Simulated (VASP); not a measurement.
Write the native input for VASP 6.6.1 that does the following.

```yaml
Task: relaxation of cell and atoms
Functional: PBE
Potentials_or_basis: VASP PAW PBE potentials, release 64 (Ga_d, H)
Cutoff: 600 eV
k_mesh: 4 × 4 × 4
Occupations: gaussian, width 0.1 eV
Spin: no spin polarisation
Dipole_correction: no
Further_INCAR_settings: ALGO = Normal; EDIFF = 1e-06; IBRION = 2; EDIFFG = -0.04; NSW = 90; ISIF = 3
```

The structure of GaH6 lies in POSCAR:

```
GaH6
1.0
    3.9250345000      0.0000000000      0.0000000000
    0.0000000000      3.9250345000      0.0000000000
    0.0000000000      0.0000000000      3.9250345000
Ga H
1 6
Direct
    0.0000000000      0.0000000000      0.0000000000
    0.1975000100      0.5000000000      0.5000000000
    0.5000000000      0.1975000100      0.5000000000
    0.8024999900      0.5000000000      0.5000000000
    0.5000000000      0.8024999900      0.5000000000
    0.5000000000      0.5000000000      0.1975000100
    0.5000000000      0.5000000000      0.8024999900
```

The cell was built from a structure type or drawn by symmetry, and may not be a known phase.

These files were run (other wordings do the same):

INCAR

```
ALGO     = Normal         # electronic algorithm
EDIFF    = 1E-6           # SCF threshold, eV
EDIFFG   = -0.04          # ionic threshold
ENCUT    = 600            # plane-wave cutoff, eV
GGA      = PE             # functional
IBRION   = 2              # ionic algorithm
ISIF     = 3              # what is computed and relaxed
ISMEAR   = 0              # smearing method
LASPH    = T              # aspherical terms in the spheres
LCHARG   = F              # write CHGCAR
LREAL    = F              # projectors in reciprocal space
LWAVE    = F              # write WAVECAR
NELM     = 60             # most SCF steps
NSW      = 90             # ionic steps
PREC     = Accurate       # precision mode
SIGMA    = 0.1            # smearing width, eV
```

KPOINTS

```
k-points
0
Gamma
  4 4 4
```

Potentials or basis: VASP PAW PBE potentials, release 64 (Ga_d, H).

The run is started by

```sh
$ cat potpaw_PBE.64/Ga_d/POTCAR potpaw_PBE.64/H/POTCAR > POTCAR
$ mpirun -np 1 vasp_std > vasp.out
```

Results of the run:

* Relaxed volume: 13.36 Å³/atom
* Relaxed cell: a = 4.539 Å, b = 4.539 Å, c = 4.539 Å, α = 90.00°, β = 90.00°, γ = 90.00°
* Space group after relaxing (to 0.1 Å): Pm-3m (No. 221)
* Pressure after relaxing: 0.0 GPa

Caveat: the k points lie up to 0.35 Å⁻¹ apart in the final cell; the volume moved by over 15 % at a fixed basis, so the end points are rough; the highest band isn't always empty, so the run may have too few bands.

Run time: 3 min on 1 thread of Intel Xeon 8259CL (shared host), peak memory 0.19 GiB.

A second look at the settings:

There is a warning in the output of the VASP run above:

```
Your highest band is occupied at some k-points! Unless you are
performing a calculation for an insulator or semiconductor, without
unoccupied bands, you have included TOO FEW BANDS!! Please increase
the parameter NBANDS in file INCAR to ensure that the highest band
is unoccupied at all k-points. It is always recommended to include
a few unoccupied bands to accelerate the convergence of
molecular-dynamics runs (even for insulators or semiconductors),
since the presence of unoccupied bands improves wavefunction
prediction and helps to suppress 'band-crossings'.
```

With 13 bands the highest one wasn't always empty. A run without an empty band can't tell whether further states should be occupied, and if they should, its results are off.

The run was repeated with this line in the INCAR, and nothing else changed:

```
NBANDS = 19
```

The warning no longer appears.

|  | first run | second run |
| --- | --- | --- |
| relaxed volume per atom (Å³) | 13.36 | 13.34 |
| relaxed length of the first cell vector (Å) | 4.539 | 4.537 |

Here the values hardly move, which could only be known by checking.

Both runs used VASP 6.6.1, the later one in a build with local bug fixes. The second took 179 s on one core of an Intel Xeon Platinum 8259CL, on a shared host.
